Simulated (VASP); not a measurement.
# Li2S (Fm-3m) in VASP: further runs, part 2 of 2

VASP 6.6.1. The steps go on from the part before.

## (4) Phonons, r2SCAN

This run uses another cell than the first one, of 13.50 Å³/atom.

File INCAR:

```
PREC = Accurate ; ENCUT = 830
EDIFF = 1E-8 ; ISMEAR = 0
SIGMA = 0.01 ; LREAL = F
LASPH = T ; NELM = 120
ALGO = Normal ; ISIF = 2
LWAVE = F ; LCHARG = F
METAGGA = R2SCAN ; LMIXTAU = T
IBRION = 6 ; NFREE = 2
POTIM = 0.015 ; NSW = 1
GGA_COMPAT = F
```

File KPOINTS:

```
Automatic mesh
0
Gamma
  8 8 8
```

File POSCAR:

```
Li2S
1.0
    2.7257611214      2.7257611214      0.0000000000
   -2.7257611214      2.7257611214      0.0000000000
    0.0000000000      2.7257611214      2.7257611214
Li S
2 1
Direct
    0.2500000000      0.7500000000      0.5000000000
    0.7500000000      0.2500000000      0.5000000000
    0.0000000000      0.0000000000      0.0000000000
```

Potentials or basis: VASP PAW PBE potentials, release 64 (Li_sv, S).

Run with:

```console
$ cat potpaw_PBE.64/Li_sv/POTCAR potpaw_PBE.64/S/POTCAR > POTCAR
$ mpirun -np 1 vasp_std > vasp.out
```

OUTCAR:

```text
PREC = Accurate
   ENCUT = 830
   EDIFF = 1E-8
   ISMEAR = 0
   LREAL = F
   LASPH = T
   NELM = 120
   ISIF = 2
   METAGGA = R2SCAN
   IBRION = 6
   NFREE = 2
   POTIM = 0.015
   NSW = 1

 ion  position               nearest neighbor table
   1  0.250  0.750  0.500-   3 2.36   3 2.36   3 2.36   3 2.36
   2  0.750  0.250  0.500-   3 2.36   3 2.36   3 2.36   3 2.36
   3  0.000  0.000  0.000-   2 2.36   1 2.36   1 2.36   2 2.36   1 2.36   2 2.36   2 2.36   1 2.36

  LATTYP: Found a face centered cubic cell.
 ALAT       =     5.4515222428

  Lattice vectors:

 A1 = (   0.0000000000,   2.7257611214,   2.7257611214)
 A2 = (   2.7257611214,   0.0000000000,   2.7257611214)
 A3 = (   2.7257611214,   2.7257611214,   0.0000000000)

Analysis of symmetry for initial positions (statically):
=====================================================================
 Subroutine PRICEL returns:
 Original cell was already a primitive cell.

 Routine SETGRP: Setting up the symmetry group for a
 face centered cubic supercell.

 Subroutine GETGRP returns: Found 48 space group operations
 (whereof 48 operations were pure point group operations)
 out of a pool of 48 trial point group operations.

The static configuration has the point symmetry O_h .

Analysis of symmetry for dynamics (positions and initial velocities):
=====================================================================
 Subroutine PRICEL returns:
 Original cell was already a primitive cell.

 Routine SETGRP: Setting up the symmetry group for a
 face centered cubic supercell.

 Subroutine GETGRP returns: Found 48 space group operations
 (whereof 48 operations were pure point group operations)
 out of a pool of 48 trial point group operations.

The dynamic configuration has the point symmetry O_h .

 Subroutine INISYM returns: Found 48 space group operations
 (whereof 48 operations are pure point group operations),
 and found     1 'primitive' translations

----------------------------------------------------------------------------------------

                                     Primitive cell

  volume of cell :      40.5036

  direct lattice vectors                    reciprocal lattice vectors
     2.725761121  2.725761121  0.000000000     0.183435003  0.183435003 -0.183435003
    -2.725761121  2.725761121  0.000000000    -0.183435003  0.183435003 -0.183435003
     0.000000000  2.725761121  2.725761121     0.000000000  0.000000000  0.366870006

  length of vectors
     3.854808346  3.854808346  3.854808346     0.317718745  0.317718745  0.366870006

  position of ions in fractional coordinates (direct lattice)
     0.250000000  0.750000000  0.500000000
     0.750000000  0.250000000  0.500000000
     0.000000000  0.000000000  0.000000000

  ion indices of the primitive-cell ions
   primitive index   ion index
[... 115 lines left out ...]

 number of electron      12.0000003 magnetization

 Free energy of the ion-electron system (eV)
  ---------------------------------------------------
  ext. energy  EPLUGINS =         0.00000000
  ---------------------------------------------------
  free energy    TOTEN  =       -17.27572263 eV

  energy without entropy =      -17.27572263  energy(sigma->0) =      -17.27572263

------------------------ aborting loop because EDIFF is reached ----------------------------------------

  FORCE on cell =-STRESS in cart. coord.  units (eV):
  Direction    XX          YY          ZZ          XY          YZ          ZX
  --------------------------------------------------------------------------------------
  -------------------------------------------------------------------------------------
  Total        1.6086754      1.6086754      1.6086754      0.0000000      0.0000000     -0.0000000
  in kB       63.6334749     63.6334749     63.6334749      0.0000000      0.0000000     -0.0000000
  external PRESSURE =      63.6334749 kB  Pullay stress =       0.0000000 kB
[... 135 lines left out ...]
--------------------------------------- Ionic step        5  -------------------------------------------

 number of electron      12.0000003 magnetization

 Free energy of the ion-electron system (eV)
  ---------------------------------------------------
  ext. energy  EPLUGINS =         0.00000000
  ---------------------------------------------------
  free energy    TOTEN  =       -17.27505263 eV

  energy without entropy =      -17.27505263  energy(sigma->0) =      -17.27505263

 E-fermi :   2.1308     XC(G=0):  -9.4561

 val. band max:        2.0551238112   @ k =   0.0000   0.0000   0.0000
 cond. band min:       5.8114626047   @ k =   0.0000  -1.0000  -0.5000
 fundamental gap:      3.7563387935
 Fermi energy:         2.1308301501

 k-point     1 :       0.0000    0.0000    0.0000
  band No.  band energies     occupation
      1     -43.2575      2.00000
      2     -43.1882      2.00000
      3      -9.8238      2.00000
      4       2.0543      2.00000
      5       2.0543      2.00000
      6       2.0551      2.00000
      7       7.8016      0.00000
      8       8.9879      0.00000
      9       8.9881      0.00000
     10       8.9881      0.00000
[... 287 lines left out ...]
 k-point    24 :       0.5000    0.2500    0.1250
  band No.  band energies     occupation
      1     -43.2208      2.00000
      2     -43.2207      2.00000
      3      -9.1795      2.00000
      4      -0.9698      2.00000
      5       0.5990      2.00000
      6       0.9605      2.00000
      7       8.5959      0.00000
      8       9.8414      0.00000
      9      11.7066      0.00000
     10      12.3924      0.00000

 [... further k-points ...]

------------------------ aborting loop because EDIFF is reached ----------------------------------------

  FORCE on cell =-STRESS in cart. coord.  units (eV):
  Direction    XX          YY          ZZ          XY          YZ          ZX
  --------------------------------------------------------------------------------------
  -------------------------------------------------------------------------------------
  Total        1.6095033      1.6114255      1.6114255      0.0000000      0.0000000     -0.0000000
  in kB       63.6662216     63.7422586     63.7422586      0.0000000      0.0000000     -0.0000000
  external PRESSURE =      63.7169130 kB  Pullay stress =       0.0000000 kB
[... 18 lines left out ...]
  FREE ENERGIE OF THE ION-ELECTRON SYSTEM (eV)
  ---------------------------------------------------
  free  energy   TOTEN  =       -17.2750526300 eV

  energy  without entropy=      -17.2750526300  energy(sigma->0) =      -17.27505263

 INTERNAL STRAIN TENSORS FROM DISPLACED ATOMS
 ============================================

 INTERNAL STRAIN TENSOR FOR ION    1 for displacements in x,y,z  (eV/Angst):
          X           Y           Z          XY          YZ          ZX
  --------------------------------------------------------------------------------
  x     0.00000     0.00000     0.00000     0.00000    -3.26551    -0.00000
  y     0.00000     0.00000     0.00000    -0.00000     0.00000    -3.26551
  z     0.00000     0.00000     0.00000    -3.26551     0.00000     0.00000

 INTERNAL STRAIN TENSOR FOR ION    3 for displacements in x,y,z  (eV/Angst):
          X           Y           Z          XY          YZ          ZX
  --------------------------------------------------------------------------------
  x     0.00000     0.00000     0.00000     0.00000     0.00000     0.00000
  y     0.00000     0.00000     0.00000     0.00000     0.00000     0.00000
  z     0.00000     0.00000     0.00000     0.00000     0.00000     0.00000

 Eigenvectors and eigenvalues of the dynamical matrix
 ----------------------------------------------------

   1 f  =   11.777533 THz    74.000420 2PiTHz  392.856203 cm-1    48.707939 meV
             X         Y         Z           dx          dy          dz
     -1.362881  4.088642  1.362881    -0.198631    0.534220    0.000000
      1.362881  4.088642  1.362881    -0.198631    0.534220   -0.000000
      0.000000  0.000000  0.000000     0.206270   -0.554764    0.000000
[... 43 lines left out ...]
   9 f/i=    0.579314 THz     3.639937 2PiTHz   19.323833 cm-1     2.395849 meV
             X         Y         Z           dx          dy          dz
     -1.362881  4.088642  1.362881    -0.402172    0.113154    0.024671
      1.362881  4.088642  1.362881    -0.402172    0.113154    0.024671
      0.000000  0.000000  0.000000    -0.774558    0.217927    0.047514

 ELASTIC MODULI CONTR FROM IONIC RELAXATION (kBar)
 Direction    XX          YY          ZZ          XY          YZ          ZX
 --------------------------------------------------------------------------------
 XX          -0.0000      0.0000     -0.0000      0.0000      0.0000     -0.0000
 YY           0.0000     -0.0000      0.0000     -0.0000     -0.0000      0.0000
 ZZ          -0.0000      0.0000     -0.0000      0.0000      0.0000     -0.0000
 XY           0.0000     -0.0000      0.0000   -225.0980     -0.0000      0.0000
 YZ           0.0000     -0.0000      0.0000     -0.0000   -225.0980      0.0000
 ZX          -0.0000      0.0000     -0.0000      0.0000      0.0000   -225.0980
 --------------------------------------------------------------------------------
```

stdout:

```text
POSCAR found type information on POSCAR LiS
 POSCAR found :  2 types and       3 ions
 scaLAPACK will be used
 -----------------------------------------------------------------------------
|                                                                             |
|                                                                             |
|     You enforced a specific xc type in the INCAR file but a different [...] |
|     I HOPE YOU KNOW WHAT YOU ARE DOING!                                     |
|                                                                             |
 -----------------------------------------------------------------------------

 LDA part: xc-table for (None), standard interpolation
 POSCAR, INCAR and KPOINTS ok, starting setup
 FFT: planning ... GRIDC
 FFT: planning ... GRID_SOFT
 FFT: planning ... GRID
 WAVECAR not read
 entering main loop
 Found     2 degrees of freedom:
 Finite differences POTIM= 0.01500 DOF=   2
 bond charge predicted
 Finite differences progress:
 bond charge predicted
 Finite differences progress:
 bond charge predicted
 Finite differences progress:
 bond charge predicted
 Finite differences progress:
```

Run time: 8.2 min. Hardware: 1 thread of Intel Xeon 6975P-C (Granite Rapids), shared host; peak memory 0.3 GiB.

What came out:

| Property | Result |
| --- | --- |
| Highest phonon frequency at Γ, LO-TO splitting left out | 393 cm⁻¹ |

Phonon frequencies in cm⁻¹ (negative: imaginary):
```tsv
q point	frequencies
(0.000, 0.000, 0.000)	-19 -19 -19 381 381 381 393 393 393
```

Caveat: the cell stands under pressure or tension, which shifts response properties; some modes are imaginary; the PAW data sets were made with another functional, which shifts forces and pressure a little.

Refining the calculation:

A setting needs another look in one of the VASP runs behind these results (Li2S, r2SCAN, 8×8×8 mesh). r²SCAN is sensitive to the real-space grid, which ENCUT sets, and second derivatives magnify grid errors. So frequencies from ENCUT = 830 eV have to be checked at higher ones.

So the calculation was run again with this line in the INCAR, all else as before:

```
ENCUT = 1080
```

A third run, with ENCUT = 1380, tests whether that is enough.

|  | first run | second run | third run |
| --- | --- | --- | --- |
| lowest mode of the calculated cell (cm⁻¹) | -19 | -1 | -10 |
| highest mode of the calculated cell (cm⁻¹) | 393 | 453 | 406 |

A negative frequency stands for an imaginary one. From the first run to the second the highest mode rises by 60 cm⁻¹ (15 %), and in the third it falls by 47 cm⁻¹. So a higher cutoff alone hasn't settled the frequencies, and the later runs aren't shown to be better than the first.

All runs used VASP 6.6.1, the later ones in a build with local bug fixes that don't change this comparison. The second took 17 min on one core of an Intel Xeon 6975P-C, on a shared host.
